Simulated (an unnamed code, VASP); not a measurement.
**Cross-check of Ge between VASP and the unnamed code**

Aim: how closely do two programs agree when they are given the same cell, functional and k mesh? The cell is taken from a series of runs on this material, whose earlier steps may have relaxed, scaled, displaced or heated it; both programs get it as it stands.

Main program and level: unnamed code; plane waves, with VASP 6.6.1 beside it; PBE.

## 1. Set-up

The cell holds 2 atoms: 2 Ge. Cell: a = 4.165 Å, b = 4.074 Å, c = 25.160 Å, α = 90.0°, β = 90.0°, γ = 120.7°. Vacuum lies along c.

## 2. The unnamed code: zone-centre phonons, PBE

The unnamed code runs on its PAW soft_1 files.

Second derivatives magnify differences that forces hide, and they need a tight electronic threshold.

File input.yaml:

```yaml
crystal:
  lattice:
    - [4.1648112454, 0.0, 0.0]
    - [-2.0824056227, 3.5017789714, 0.0]
    - [0.0, 0.0, 25.16]
  atoms:
    - { symbol: Ge, position: [0.3320194403, 0.6640388807, 0.410596946] }
    - { symbol: Ge, position: [0.6679805597, 0.3359611193, 0.3843156136] }
  periodic: [true, true, false]
kpoints:
  mp_grid: { grid: [12, 12, 1] }
hamiltonian:
  xc: pbe
  pseudopotentials: { kind: paw, paw: { folder: soft_1 } }
scf:
  occupations: { method: methfessel_paxton, width: 0.2 }
output:
  eigenvalues: true
phonons:
  method: dfpt
```

The run is started by

```sh
$ dft run input.yaml --threads 4 --pin off --max-ram 16384MiB --backend cpu --events-out ev --progress --plain --runs-dir out
```

Numbers of over 12 decimals in the logs are rounded to 6 here.

Output:

```text
Warning: crystal.symmetry: narrowed to the stabiliser of the run's FFT grids — unitary ops 4 → 2. A phonons.method: dfpt run fills in the rows of the dynamical matrix that it does not solve by its symmetry operations, which is exact only for operations that map its FFT grids onto themselves: filled in by any other, the frequencies could depend on the order in which like atoms are typed, or, by more than the grids' own error, on where the crystal sits among the grids' points. Excluded: 2 operations. The run can therefore solve more perturbations, solve them on more k-points, or both, and cost more. [rest of the remark cut]
Engine: dft, aarch64-unknown-linux-gnu
Pseudopotentials: kind: paw
Pseudopotential: Ge, paw, valence charge 14, recommended cutoff 420 eV (normal), soft_1/Ge.paw
Functional definition: PBE
  parameter kappa = 0.804
  parameter beta = 0.066725
  exchange = pbe_x(kappa = kappa, mu = beta*pi^2/3)
  correlation = pbe_c(beta = beta)
Crystal: 2 atoms, lattice volume = 366.940 Å³
Basis set: ecut = 420 eV, 7133 PW (Γ), exchange–correlation on 60×60×360 points (8 copies of the dense FFT grid, shifted against one another)
Bands: 18, of which v1, the nominal top of the filled ones, is band 14 counted from 1 (13 counted from 0)
Symmetry: 4 space group operations
k-points: 43 of 144 (irreducible under 2 space group operations, time reversal used)
Non-local potential: Ge, projectors of the file, l = 0: 2, l = 1: 2, l = 2: 3, l = 3: 1
PAW form: soft (Blöchl's): semilocal exchange-correlation on the pseudo side does not see the compensation charge
PAW one-centre angular grid: Ge, 590 points (default); XC on 64 Gauss nodes
Initial density: superposition of atomic densities (neutral atoms: chi_scale 0, normalization atom)
Initial wavefunctions: pseudopotential atomic-orbital guess
Functional: x = pbe(κ = 0.804, μ = 0.219515), c = pbe(β = 0.066725)
iter 1 solved again at ethr=1.70e-3 eV; its pass at ethr=3.10e-3 eV (dr2=4.77e-1 eV) is discarded
SCF iter   1: F=—  HF=-8589.119779 eV  |F-HF|=—  |Δ(HF+E_count)|=         —  Δρ=1.08e-2  dr2=4.82e-1  ethr=1.70e-3  ⟨swp⟩=1.3  Hψ=5802  notcnv=0
preconditioner: auto → LDOS  [metal: Δε(μ)=0.112 eV  Ē_g=8.625 eV  σ=0.200 eV  W_gap=0.43  n_scr=26 (ndim 8)  ℏωp=5.5 eV  f_vac=0.790  D(μ)=0.22/eV (n_scr^D=2)  β→1.0]
SCF iter   2: F=—  HF=-8589.025634 eV  |F-HF|=—  |Δ(HF+E_count)|=   9.41e-2  S|Δr|=    0.00e0  Δρ=2.63e-3  dr2=4.46e-2  ethr=1.70e-3  ⟨swp⟩=3.8  Hψ=2002  notcnv=0
SCF iter   3: F=—  HF=-8589.006882 eV  |F-HF|=—  |Δ(HF+E_count)|=   1.88e-2  S|Δr|=    0.00e0  Δρ=5.77e-4  dr2=1.70e-3  ethr=1.59e-4  ⟨swp⟩=3.1  Hψ=1516  notcnv=0
SCF iter   4: F=—  HF=-8589.006319 eV  |F-HF|=—  |Δ(HF+E_count)|=   5.63e-4  S|Δr|=    0.00e0  Δρ=8.41e-5  dr2=2.62e-5  ethr=6.08e-6  ⟨swp⟩=3.5  Hψ=1523  notcnv=0
SCF iter   5: F=—  HF=-8589.006306 eV  |F-HF|=—  |Δ(HF+E_count)|=   1.35e-5  S|Δr|=    0.00e0  Δρ=4.36e-5  dr2=4.71e-6  ethr=9.37e-8  ⟨swp⟩=3.1  Hψ=1717  notcnv=0
SCF iter   6: F=—  HF=-8589.006301 eV  |F-HF|=—  |Δ(HF+E_count)|=   4.22e-6  S|Δr|=    0.00e0  Δρ=7.97e-6  dr2=1.43e-7  ethr=1.68e-8  ⟨swp⟩=2.9  Hψ=1713  notcnv=0
SCF iter   7: F=—  HF=-8589.006306 eV  |F-HF|=—  |Δ(HF+E_count)|=   4.18e-6  S|Δr|=    0.00e0  Δρ=1.64e-6  dr2=8.42e-9  ethr=5.09e-10  ⟨swp⟩=2.6  Hψ=1493  notcnv=0
SCF iter   8: F=—  HF=-8589.006306 eV  |F-HF|=—  |Δ(HF+E_count)|=   1.14e-8  S|Δr|=    0.00e0  Δρ=3.11e-7  dr2=3.53e-10  ethr=3.01e-11  ⟨swp⟩=3.0  Hψ=1532  notcnv=0
SCF iter   9: F=-8589.006306 eV  HF=-8589.006306 eV  |F-HF|=2.67e-10  |Δ(HF+E_count)|=   1.73e-9  S|Δr|=    0.00e0  Δρ=4.68e-8  dr2=6.33e-12  ethr=1.00e-12  ⟨swp⟩=11.4  Hψ=6486  notcnv=0
SCF 1 converged in 9 iterations: F = -8589.006306 eV  dr2 = 6.33e-12
  greatest PAW one-centre occupation: 0.998 electrons in one spin orbital (limit 2), on the Ge atom at site 1 (counted from 0), in its partial waves of l = 2
DFPT response loops at Γ: preconditioner auto → none (partly filled bands, converged f_vac=0.804); β = 0.50; Broyden in place of MSR1
SCF converged after 9 iterations
Stability not checked: this state was not tested for a lower state beside it, because cold or Methfessel-Paxton smearing, or corrected tetrahedra, fill the levels in a way that the test cannot read (fill_not_monotonic; see scf.lower_state_search)
Free energy (F): -8589.006306 eV
Harris-Foulkes:  -8589.006306 eV  (|F-HF|=2.67e-10)
Internal energy: -8589.005073 eV  (E = F + TS)
E sigma→0 (E₀):  -8589.005998 eV
Entropy (-TS):   -0.001232 eV (-0.616 meV/atom)
Fermi energy:    -4.475762 eV
Step filling:    the computed levels leave a gap of 0.0647 eV = 0.3 smearing widths at the electron count; against every level under it full and every level over it empty, smearing changes F+E_penalty+E_count by -0.713 meV and its σ→0 estimate by -0.405 meV
--- Per-component energies (eV) ---
  E_band       = -653.174891
  E_kinetic    = 182.058940
  E_local      = -31791.444150  (includes V_loc(G=0)·N_el)
  E_nonlocal   = 431.526588
  E_hartree    = 15613.643108
  E_xc         = -141.590681
  E_vxc        = -127.567162  (∫ρ·V_xc dr)
  E_paw        = -4022.184611  (= ΣΔE_a)
  E_vpaw       = -575.035241  (= ΣTr[D̂ρ^β])
  E_aug_tail   = 0.000034  (compensation charges beyond the density's cutoff)
  E_ewald      = 11138.985699
  E_smearing   = -0.001232  (= −TS)
  E_closure    = 0.000000  (closes the sum)
  Σ components = -8589.006306   (vs F -8589.006306, Δ=0.00e0)
--- Band table (eV; the first three rows and the last of 43) ---
  k-point 0: bands = [... 10 lower, -15.5965, -7.9703, -5.1656, -4.9597, -4.3546, -2.1008, -0.8304, -0.6800]
  k-point 1: bands = [... 10 lower, -15.5214, -8.0524, -5.8290, -5.3216, -3.4793, -2.0678, -0.7819, -0.5428]
  k-point 2: bands = [... 10 lower, -15.2979, -8.5077, -6.4764, -5.6808, -2.9139, -2.0175, -0.5597, 0.1043]
  k-point 42: bands = [... 10 lower, -13.8204, -11.4706, -7.6230, -5.4857, -3.4630, -0.0221, 0.4546, 0.5758]
--- Phonons (Γ-DFPT): 6 representative perturbations + reference, on 43 of 144 k-points (Σ response iterations 18) ---
  ASR residual: 6.624e-5 → 0.000e0 eV/Å²; symmetrization residual: 1.541e-6 eV/Å²
  The last average, over the group as it would stand without the narrowing to the FFT grids, took up to 1.776e-15 eV/Å² of the zone centre's force constants
  ASR residual per site (eV/Å²): 6.62e-5 5.94e-5
  Γ frequencies (cm⁻¹): 0.00 0.00 0.00 157.00 266.20 272.51
  non-analytic LO–TO correction: not included (Born effective charges unavailable; polar crystals: no LO–TO splitting at Γ)
```

Wall time 37 s (4 threads of Arm Neoverse V2, shared host); peak memory 1.4 GiB.

[end of part 1 of 2]

[Lines on the potential files, build, host, timing and source positions are cut from VASP's logs without a mark.]

[Logs are printed without paths, hosts, clocks, repeated set-up lines and the standing remarks that a program may print on its own settings, such as how far it seeks lower states.]

[Hosts, paths, dates, database ids (printed as entryN), source tags and the programs' standing remarks are cut or masked in the printed files.]

[VASP runs that did not converge can be left out without a line of their own.]
